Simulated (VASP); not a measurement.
# CdTe: GW quasiparticle gap, part 2 of 3

Wanted: how far GW moves the Kohn-Sham levels of CdTe. The cell is of the zinc-blende type, one of the forms listed for this formula. The start is a cell from a database of measured crystal structures.

VASP 6.6.1, plane waves and PAW; the level of theory is named at each step.

So far, quasiparticle gap on the mesh (eV): step 3 (G0W0, bands in the sums 56) 1.98. Also gap on the k-mesh (eV): step 2 (empty bands) 0.641.

The database entry behind the starting cell differs from later determinations by our own check (an axis about 1.1 % short against later determinations), so it need not match the best structure at ambient conditions.

**4. Empty bands**

This step: LDA; plane waves and PAW (Te_GW, Cd_sv_GW) (VASP 6.6.1).

The empty bands are made again, for the run that follows.

Input file INCAR:

```
SYSTEM = CdTe
PREC = Accurate
ENCUT = 380
ISMEAR = 0
SIGMA = 0.01
LREAL = .FALSE.
GGA = CA
NBANDS = 112
ALGO = Exact
NELM = 1
LWAVE = .TRUE.
LCHARG = .FALSE.
LOPTICS = .TRUE.
NEDOS = 1000
CSHIFT = 0.1
```

Input file POSCAR:

```
CdTe
1.0
    0.0000000000      3.2050000000      3.2050000000
    3.2050000000      0.0000000000      3.2050000000
    3.2050000000      3.2050000000      0.0000000000
Te Cd
1 1
Direct
    0.7500000000      0.7500000000      0.7500000000
    0.0000000000      0.0000000000      0.0000000000
```

Input file KPOINTS:

```
Automatic mesh
0
Gamma
6 6 6
0 0 0
```

Potentials, in the order of the species: Te_GW and Cd_sv_GW (LDA family, release 64).

Started as:

```bash
$ mpirun -np 4 vasp_std
```

Log:

```text
[banner, memory and clock lines left out]
running    4 mpi-ranks, on    1 nodes
[...]
LDA part: xc-table for (Slater(with rela. corr.)+CA(PZ))
 , standard interpolation
 found WAVECAR, reading the header
  number of bands has changed, file:    19 present:   112
  trying to continue reading WAVECAR, but it might fail
 POSCAR, INCAR and KPOINTS ok, starting setup
[...]
reading WAVECAR
 random initialization beyond band           19
 the WAVECAR file was read successfully
 initial charge from wavefunction
 entering main loop
[... 5 lines left out ...]
 imaginary and real dielectric function
 recalculating local potential from charge density
 direction            1
 direction            2
 direction            3
```

Run time: 18 s. Hardware: 4 MPI ranks of Intel Xeon 6975P-C (Granite Rapids), shared host; peak memory 1.1 GiB.

OUTCAR, selected parts (step 4):

```text
  Total       -0.1869651     -0.1869651     -0.1869651      0.0000000      0.0000000      0.0000000
  in kB       -4.5494308     -4.5494308     -4.5494308      0.0000000      0.0000000      0.0000000
  external PRESSURE =      -4.5494308 kB  Pullay stress =       0.0000000 kB

 POSITION                                       TOTAL-FORCE (eV/Angst)
 -----------------------------------------------------------------------------------
      4.80750      4.80750      4.80750        -0.000000     -0.000000     -0.000000
      0.00000      0.00000      0.00000         0.000000      0.000000      0.000000
 -----------------------------------------------------------------------------------
    total drift:                               -0.000001     -0.000001     -0.000001

  FREE ENERGIE OF THE ION-ELECTRON SYSTEM (eV)
  ---------------------------------------------------
  free  energy   TOTEN  =        -6.0459462297 eV

  energy  without entropy=       -6.0459462297  energy(sigma->0) =       -6.04594623

[... 1 part as in an earlier step ...]

[... 2 further parts left out ...]
[key lines of the parts left out:]
E-fermi :   3.7182
```

WAVECAR now holds 112 bands for 26 electrons.

**5. G0W0, bands in the sums 112**

This step: G0W0 on LDA; plane waves and PAW (Te_GW, Cd_sv_GW) (VASP 6.6.1).

The sums now run over 112 bands at the same response cutoff.

Input file INCAR:

```
SYSTEM = CdTe
PREC = Accurate
ENCUT = 380
ISMEAR = 0
SIGMA = 0.01
LREAL = .FALSE.
GGA = CA
NBANDS = 112
ALGO = EVGW0
NELMGW = 1
ENCUTGW = 180
NOMEGA = 48
PRECFOCK = Fast
NBANDSGW = 24
LWAVE = .FALSE.
LCHARG = .FALSE.
```

POSCAR is that of step 4.

KPOINTS is that of step 4.

Started as:

```bash
$ mpirun -np 4 vasp_std
```

Log:

```text
[banner, memory and clock lines left out]
running    4 mpi-ranks, on    1 nodes
[...]
[... a notice as in an earlier step ...]

 LDA part: xc-table for (Slater(with rela. corr.)+CA(PZ))
 , standard interpolation
 found WAVECAR, reading the header
 POSCAR, INCAR and KPOINTS ok, starting setup
[...]
reading WAVECAR
 the WAVECAR file was read successfully
 initial charge from wavefunction
 available memory per node:     90.17 GB, setting MAXMEM to     92336

 The Fermi energy was updated, please check that it is located mid-gap
 values below the HOMO (VB) or above the LUMO (CB) will cause erroneous energies
 E-fermi :   3.9190

 calculate exact exchange contribution
 the WAVEDER file was read successfully
 [... a notice as in an earlier step ...]

energies w=
    0.000    0.000    1.440    0.000    2.874    0.000    4.298    0.000
    5.707    0.000    7.097    0.000    8.467    0.000    9.813    0.000
   11.136    0.000   12.435    0.000   13.712    0.000   14.968    0.000
[...]
total number of BLAS operations      13065.37 Gflops
NQ=  12   -0.3333    0.3333    0.0000,
|.........|.........|.........|.........|.........|.........|.........|.........
[... 15 lines left out ...]
|.........|.........|.........|.........|.........|.........|.........|.........
 performed      19300000 updates of chi_q(r,r)
 total number of BLAS operations      20048.82 Gflops
 resolving degeneracies of screened two electron integrals

 calculate QP shifts <psi_nk| G(iteration)W_0 |psi_nk>: iteration 1
 entering main loop
```

Run time: 16 min. Hardware: 4 MPI ranks; peak memory 2.1 GiB.

From OUTCAR (step 5):

```text
 QP shifts <psi_nk| G(iteration)W_0 |psi_nk>: iteration 1
 for sc-GW calculations column KS-energies equals QP-energies in previous step
 and V_xc(KS)=  KS-energies - (<T + V_ion + V_H > + <T+V_H+V_ion>^1  + <V_x>^1)
 k-point   1 :       0.0000    0.0000    0.0000
  band No.  KS-energies  QP-energies   sigma(KS)   V_xc(KS)     V^pw_x(r,r')   Z            occupation Imag(sigma)
    ...
     10      -4.5259      -5.8675     -27.0362     -25.2452     -32.8209       0.7490       2.0000       0.8942
     11       3.5983       3.2077     -13.1763     -12.6868     -14.2517       0.7979       2.0000       0.3291
     12       3.5983       3.2077     -13.1763     -12.6868     -14.2517       0.7979       2.0000       0.3291
     13       3.5983       3.2077     -13.1763     -12.6868     -14.2517       0.7979       2.0000       0.3291
     14       4.2397       5.1642      -9.8957     -11.0284      -6.9633       0.8161       0.0000      -0.3148
     15       8.1058       8.9686      -9.0149     -10.0749      -5.5175       0.8139       0.0000      -0.5056
     16       8.1058       8.9686      -9.0149     -10.0749      -5.5175       0.8139       0.0000      -0.5056
     17       8.1058       8.9686      -9.0149     -10.0749      -5.5175       0.8139       0.0000      -0.5056
    ...

[... 1 part as in an earlier step ...]

[... 2 further parts left out ...]
[key lines of the parts left out:]
E-fermi :   3.9190
```

The gap is now 1.957 eV, -28 meV against the GW run before. Spin-orbit coupling is left out. VASP warns that the automatic setting of its frequency mesh failed and advises more k points, so the value is in doubt.

**6. Empty bands**

This step: LDA; plane waves and PAW (Te_GW, Cd_sv_GW) (VASP 6.6.1).

The empty bands are made again, for the run that follows.

Input file INCAR:

```
SYSTEM = CdTe
PREC = Accurate
ENCUT = 380
ISMEAR = 0
SIGMA = 0.01
LREAL = .FALSE.
GGA = CA
NBANDS = 220
ALGO = Exact
NELM = 1
LWAVE = .TRUE.
LCHARG = .FALSE.
LOPTICS = .TRUE.
NEDOS = 1000
CSHIFT = 0.1
```

POSCAR is that of step 5.

KPOINTS is that of step 5.

Started as:

```bash
$ mpirun -np 4 vasp_std
```

Log:

```text
[banner, memory and clock lines left out]
running    4 mpi-ranks, on    1 nodes
[...]
LDA part: xc-table for (Slater(with rela. corr.)+CA(PZ))
 , standard interpolation
 found WAVECAR, reading the header
  number of bands has changed, file:    19 present:   220
  trying to continue reading WAVECAR, but it might fail
 POSCAR, INCAR and KPOINTS ok, starting setup
[...]
reading WAVECAR
 random initialization beyond band           19
 the WAVECAR file was read successfully
 initial charge from wavefunction
 entering main loop
[... 3 lines left out ...]
 writing wavefunctions
 optical routines
 imaginary and real dielectric function
 recalculating local potential from charge density
 direction            1
 direction            2
 direction            3
```

Run time: 17 s. Hardware: 4 MPI ranks; peak memory 1.1 GiB; 66 s of CPU time.

OUTCAR, selected parts (step 6):

```text
  Total       -0.1869651     -0.1869651     -0.1869651      0.0000000      0.0000000      0.0000000
  in kB       -4.5494305     -4.5494305     -4.5494305      0.0000000      0.0000000      0.0000000
  external PRESSURE =      -4.5494305 kB  Pullay stress =       0.0000000 kB

 POSITION                                       TOTAL-FORCE (eV/Angst)
 -----------------------------------------------------------------------------------
      4.80750      4.80750      4.80750         0.000000     -0.000000     -0.000000
      0.00000      0.00000      0.00000        -0.000000      0.000000      0.000000
 -----------------------------------------------------------------------------------
    total drift:                               -0.000001     -0.000001     -0.000001

[... 3 parts as in an earlier step ...]

[... 2 further parts left out ...]
[key lines of the parts left out:]
E-fermi :   3.7169
```

WAVECAR now holds 220 bands for 26 electrons.

**7. G0W0, bands in the sums 220**

This step: G0W0 on LDA; plane waves and PAW (Te_GW, Cd_sv_GW) (VASP 6.6.1).

The sums now run over 220 bands at the same response cutoff.

Input file INCAR:

```
SYSTEM = CdTe
PREC = Accurate
ENCUT = 380
ISMEAR = 0
SIGMA = 0.01
LREAL = .FALSE.
GGA = CA
NBANDS = 220
ALGO = EVGW0
NELMGW = 1
ENCUTGW = 180
NOMEGA = 48
PRECFOCK = Fast
NBANDSGW = 24
LWAVE = .FALSE.
LCHARG = .FALSE.
```

POSCAR is that of step 6.

KPOINTS is that of step 6.

Started as:

```bash
$ mpirun -np 4 vasp_std
```

Log:

```text
[banner, memory and clock lines left out]
running    4 mpi-ranks, on    1 nodes
[...]
[... a notice as in an earlier step ...]

 LDA part: xc-table for (Slater(with rela. corr.)+CA(PZ))
 , standard interpolation
 found WAVECAR, reading the header
 POSCAR, INCAR and KPOINTS ok, starting setup
[...]
reading WAVECAR
 the WAVECAR file was read successfully
 initial charge from wavefunction
 available memory per node:     87.14 GB, setting MAXMEM to     89235

 The Fermi energy was updated, please check that it is located mid-gap
 values below the HOMO (VB) or above the LUMO (CB) will cause erroneous energies
 E-fermi :   3.9190

 calculate exact exchange contribution
 the WAVEDER file was read successfully
 [... a notice as in an earlier step ...]

energies w=
    0.000    0.000    1.468    0.000    2.931    0.000    4.382    0.000
    5.818    0.000    7.235    0.000    8.629    0.000    9.999    0.000
   11.344    0.000   12.665    0.000   13.963    0.000   15.240    0.000
[...]
total number of BLAS operations      26454.86 Gflops
NQ=  12   -0.3333    0.3333    0.0000,
|.........|.........|.........|.........|.........|.........|.........|.........
[... 15 lines left out ...]
|.........|.........|.........|.........|.........|.........|.........|.........
 performed      39046000 updates of chi_q(r,r)
 total number of BLAS operations      40545.53 Gflops
 resolving degeneracies of screened two electron integrals

 calculate QP shifts <psi_nk| G(iteration)W_0 |psi_nk>: iteration 1
 entering main loop
```

Elapsed: 25 min, on 4 MPI ranks; peak memory 2.7 GiB.

From OUTCAR (step 7):

```text
 QP shifts <psi_nk| G(iteration)W_0 |psi_nk>: iteration 1
 for sc-GW calculations column KS-energies equals QP-energies in previous step
 and V_xc(KS)=  KS-energies - (<T + V_ion + V_H > + <T+V_H+V_ion>^1  + <V_x>^1)
 k-point   1 :       0.0000    0.0000    0.0000
  band No.  KS-energies  QP-energies   sigma(KS)   V_xc(KS)     V^pw_x(r,r')   Z            occupation Imag(sigma)
    ...
     10      -4.5259      -6.1025     -27.3505     -25.2452     -32.8209       0.7488       2.0000       0.8833
     11       3.5983       3.0176     -13.4151     -12.6868     -14.2517       0.7974       2.0000       0.3234
     12       3.5983       3.0176     -13.4151     -12.6868     -14.2517       0.7974       2.0000       0.3234
     13       3.5983       3.0176     -13.4151     -12.6868     -14.2517       0.7974       2.0000       0.3234
     14       4.2397       4.9715     -10.1329     -11.0284      -6.9633       0.8171       0.0000      -0.3182
     15       8.1058       8.8162      -9.2011     -10.0749      -5.5175       0.8131       0.0000      -0.5089
     16       8.1058       8.8162      -9.2011     -10.0749      -5.5175       0.8131       0.0000      -0.5089
     17       8.1058       8.8162      -9.2011     -10.0749      -5.5175       0.8131       0.0000      -0.5089
    ...

[... 1 part as in an earlier step ...]

[... 2 further parts left out ...]
[key lines of the parts left out:]
E-fermi :   3.9190
```

The gap is now 1.954 eV, -3 meV against the GW run before. Spin-orbit coupling is left out. VASP warns that the automatic setting of its frequency mesh failed and advises more k points, so the value is in doubt.

**8. Empty bands**

This step: LDA; plane waves and PAW (Te_GW, Cd_sv_GW) (VASP 6.6.1).

The empty bands are made again, for the run that follows.

Input file INCAR:

```
SYSTEM = CdTe
PREC = Accurate
ENCUT = 380
ISMEAR = 0
SIGMA = 0.01
LREAL = .FALSE.
GGA = CA
NBANDS = 364
ALGO = Exact
NELM = 1
LWAVE = .TRUE.
LCHARG = .FALSE.
LOPTICS = .TRUE.
NEDOS = 1000
CSHIFT = 0.1
```

POSCAR is that of step 7.

KPOINTS is that of step 7.

Started as:

```bash
$ mpirun -np 4 vasp_std
```

Log:

```text
[banner, memory and clock lines left out]
running    4 mpi-ranks, on    1 nodes
[...]
LDA part: xc-table for (Slater(with rela. corr.)+CA(PZ))
 , standard interpolation
 found WAVECAR, reading the header
  number of bands has changed, file:    19 present:   364
  trying to continue reading WAVECAR, but it might fail
 POSCAR, INCAR and KPOINTS ok, starting setup
[...]
reading WAVECAR
 random initialization beyond band           19
 the WAVECAR file was read successfully
 initial charge from wavefunction
 entering main loop
       N       E                     dE             d eps       ncg     rms          rms(c)
DIA:   1    -0.604594622972E+01   -0.60459E+01    0.00000E+00     0   0.000E+00
   1 F= -.60459462E+01 E0= -.60459462E+01  d E =-.119605E-54
 writing wavefunctions
 optical routines
 imaginary and real dielectric function
 recalculating local potential from charge density
 direction            1
 direction            2
 direction            3
```

Wall time 17 s (4 MPI ranks); peak memory 1.1 GiB; 64 s of CPU time.

Parts of OUTCAR (step 8):

```text
  Total       -0.1869651     -0.1869651     -0.1869651      0.0000000      0.0000000      0.0000000
  in kB       -4.5494298     -4.5494298     -4.5494298      0.0000000      0.0000000      0.0000000
  external PRESSURE =      -4.5494298 kB  Pullay stress =       0.0000000 kB

[... 4 parts as in an earlier step ...]

[... 2 further parts left out ...]
[key lines of the parts left out:]
E-fermi :   3.7065
```

WAVECAR now holds 364 bands for 26 electrons.

**9. G0W0, bands in the sums 364**

This step: G0W0 on LDA; plane waves and PAW (Te_GW, Cd_sv_GW) (VASP 6.6.1).

The sums now run over 364 bands at the same response cutoff.

Input file INCAR:

```
SYSTEM = CdTe
PREC = Accurate
ENCUT = 380
ISMEAR = 0
SIGMA = 0.01
LREAL = .FALSE.
GGA = CA
NBANDS = 364
ALGO = EVGW0
NELMGW = 1
ENCUTGW = 180
NOMEGA = 48
PRECFOCK = Fast
NBANDSGW = 24
LWAVE = .FALSE.
LCHARG = .FALSE.
```

POSCAR is that of step 8.

KPOINTS is that of step 8.

Started as:

```bash
$ mpirun -np 4 vasp_std
```

Log:

```text
[banner, memory and clock lines left out]
running    4 mpi-ranks, on    1 nodes
[...]
[... a notice as in an earlier step ...]

 LDA part: xc-table for (Slater(with rela. corr.)+CA(PZ))
 , standard interpolation
 found WAVECAR, reading the header
 POSCAR, INCAR and KPOINTS ok, starting setup
[...]
reading WAVECAR
 the WAVECAR file was read successfully
 initial charge from wavefunction
 available memory per node:     89.58 GB, setting MAXMEM to     91729

 The Fermi energy was updated, please check that it is located mid-gap
 values below the HOMO (VB) or above the LUMO (CB) will cause erroneous energies
 E-fermi :   3.9190

 calculate exact exchange contribution
 the WAVEDER file was read successfully
 [... a notice as in an earlier step ...]

energies w=
    0.000    0.000    1.486    0.000    2.967    0.000    4.436    0.000
    5.889    0.000    7.322    0.000    8.731    0.000   10.116    0.000
   11.476    0.000   12.811    0.000   14.123    0.000   15.413    0.000
[...]
total number of BLAS operations      44307.51 Gflops
NQ=  12   -0.3333    0.3333    0.0000,
|.........|.........|.........|.........|.........|.........|.........|.........
[... 15 lines left out ...]
|.........|.........|.........|.........|.........|.........|.........|.........
 performed      65373000 updates of chi_q(r,r)
 total number of BLAS operations      67874.48 Gflops
 resolving degeneracies of screened two electron integrals

 calculate QP shifts <psi_nk| G(iteration)W_0 |psi_nk>: iteration 1
 entering main loop
```

The job ended after 33 min (4 MPI ranks; peak memory 3.4 GiB; 2.2 h of CPU time).

OUTCAR, selected parts (step 9):

```text
 QP shifts <psi_nk| G(iteration)W_0 |psi_nk>: iteration 1
 for sc-GW calculations column KS-energies equals QP-energies in previous step
 and V_xc(KS)=  KS-energies - (<T + V_ion + V_H > + <T+V_H+V_ion>^1  + <V_x>^1)
 k-point   1 :       0.0000    0.0000    0.0000
  band No.  KS-energies  QP-energies   sigma(KS)   V_xc(KS)     V^pw_x(r,r')   Z            occupation Imag(sigma)
    ...
     10      -4.5259      -6.2012     -27.4824     -25.2452     -32.8209       0.7488       2.0000       0.8831
     11       3.5983       2.9498     -13.5001     -12.6868     -14.2517       0.7974       2.0000       0.3255
     12       3.5983       2.9498     -13.5001     -12.6868     -14.2517       0.7974       2.0000       0.3255
     13       3.5983       2.9498     -13.5001     -12.6868     -14.2517       0.7974       2.0000       0.3255
     14       4.2397       4.8961     -10.2232     -11.0284      -6.9633       0.8152       0.0000      -0.3222
     15       8.1058       8.7567      -9.2740     -10.0749      -5.5175       0.8127       0.0000      -0.5087
     16       8.1058       8.7567      -9.2740     -10.0749      -5.5175       0.8127       0.0000      -0.5087
     17       8.1058       8.7567      -9.2740     -10.0749      -5.5175       0.8127       0.0000      -0.5087
    ...

[... 1 part as in an earlier step ...]

[... 2 further parts left out ...]
[key lines of the parts left out:]
E-fermi :   3.9190
```

The gap is now 1.946 eV, -8 meV against the GW run before. Spin-orbit coupling is left out. VASP warns that the automatic setting of its frequency mesh failed and advises more k points, so the value is in doubt.

**Correction: the frequency grid was too coarse**

Before these numbers are used, one warning in the log of the run of step 7 needs an answer:

```text
|     Automatic setting of frequency mesh for GW failed. Frequency mesh       |
|     properly not suitable for determining QP energies. Consider             |
|     increasing number of kpoints.                                           |
```

With NOMEGA = 48 and the range left to VASP, the grid reaches 242 eV, and near 10 eV its points lie 1.34 eV apart. Its first step, 1.47 eV, is too large beside a starting gap of 0.64 eV. The warning suggests more k points, but the grid itself can be refined on the same mesh. A coarse grid also brings a wide broadening, because the default CSHIFT goes as OMEGAMAX/NOMEGA, and that shifts the quasiparticle levels.

The cure is more frequencies, with the end of the grid's dense part (OMEGAMAX) set by hand. CSHIFT is fixed as well, or the broadening would change with every grid. After a fresh ground state and empty bands, the GW step runs with these changes:

```diff
-NOMEGA = 48
+NOMEGA = 384
+MAXMEM = 1400
+OMEGAMAX = 30
+CSHIFT = 0.2
```

MAXMEM only caps each rank's memory. Started by `mpirun -np 11 vasp_std`, it gives these band edges in OUTCAR:

```text
 k-point   1 :       0.0000    0.0000    0.0000
  band No.  KS-energies  QP-energies   sigma(KS)   V_xc(KS)     V^pw_x(r,r')   Z            occupation Imag(sigma)
    ...
     13       3.5983       3.2005     -13.2242     -12.6868     -14.2517       0.7402       2.0000       0.0359
     14       4.2397       4.7028     -10.4262     -11.0284      -6.9633       0.7689       0.0000      -0.0787
```

One finer run alone wouldn't show convergence, so it is part of a series:

| run | NOMEGA | OMEGAMAX (eV) | CSHIFT (eV) | spacing near 10 eV (eV) | grid warning | gap (eV) | wall time |
| --- | --- | --- | --- | --- | --- | --- | --- |
| first run | 48 | default | default | 1.34 | yes | 1.954 | 25 min |
| the same again | 48 | default | default | 1.34 | yes | 1.954 | 14 min |
| test | 192 | 30 | 0.4 | 0.24 | no | 1.563 | 16 min |
| test | 192 | 30 | 0.2 | 0.24 | no | 1.514 | 15 min |
| rerun | 384 | 30 | 0.2 | 0.15 | no | 1.502 | 17 min |
| test | 384 | 30 | 0.1 | 0.15 | no | 1.470 | 16 min |

Doubling the grid from 192 to 384 points moves the gap by 12 meV, and the warning is gone. Halving the broadening from 0.4 to 0.2 eV moves it by 49 meV, and halving it again by 33 meV. So the frequency integration is still uncertain by about 0.08 eV. Differences are taken before rounding. The first run was on 4 MPI ranks of Intel Xeon 6975P-C (Granite Rapids), shared host. The new runs used another build of VASP 6.6.1, on 11 MPI ranks of AMD EPYC (Zen 4) in a virtual machine, shared host.

Each of these GW runs was repeated in this way:

| run | first gap (eV) | rerun (eV) | change (eV) | NOMEGA | last doubling (eV) | wall time, on various hosts |
| --- | --- | --- | --- | --- | --- | --- |
| G0W0 on LDA, 56 bands | 1.985 | 1.542 | -0.442 | 48 → 384 | -0.005 | 9.2 min (4 ranks) → 6.6 min (8 ranks) |
| G0W0 on LDA, 112 bands (step 5) | 1.957 | 1.517 | -0.440 | 48 → 384 | -0.010 | 16 min (4 ranks) → 8.2 min (16 ranks) |
| G0W0 on LDA, 220 bands (step 7) | 1.954 | 1.502 | -0.452 | 48 → 384 | -0.012 | 25 min (4 ranks) → 17 min (11 ranks) |
| G0W0 on LDA, 364 bands (step 9) | 1.946 | 1.511 | -0.435 | 48 → 3072 | -0.001 | 33 min (4 ranks) → 60 min (28 ranks) |

The coarse grids put every gap too high, by 0.44 to 0.45 eV. The reruns' values replace them. Differences between these gaps change by up to 0.016 eV. Anything else that rests on VASP's first quasiparticle levels still carries the first grid's error. The reruns keep the bands, response cutoff and k mesh of the first, so they say nothing about convergence in those.

(Part 2 of 3 ends here.)

[Lines on the potential files, build, host, timing and source positions are cut from VASP's logs without a mark.]

[Logs are printed without paths, hosts, clocks, repeated set-up lines and the standing remarks that a program may print on its own settings, such as how far it seeks lower states.]

[Hosts, paths, dates, database ids (printed as entryN), source tags and the programs' standing remarks are cut or masked in the printed files.]

[Pressures printed for these runs are not shown converged in the cutoff: they can be off by several GPa and have the wrong sign.]
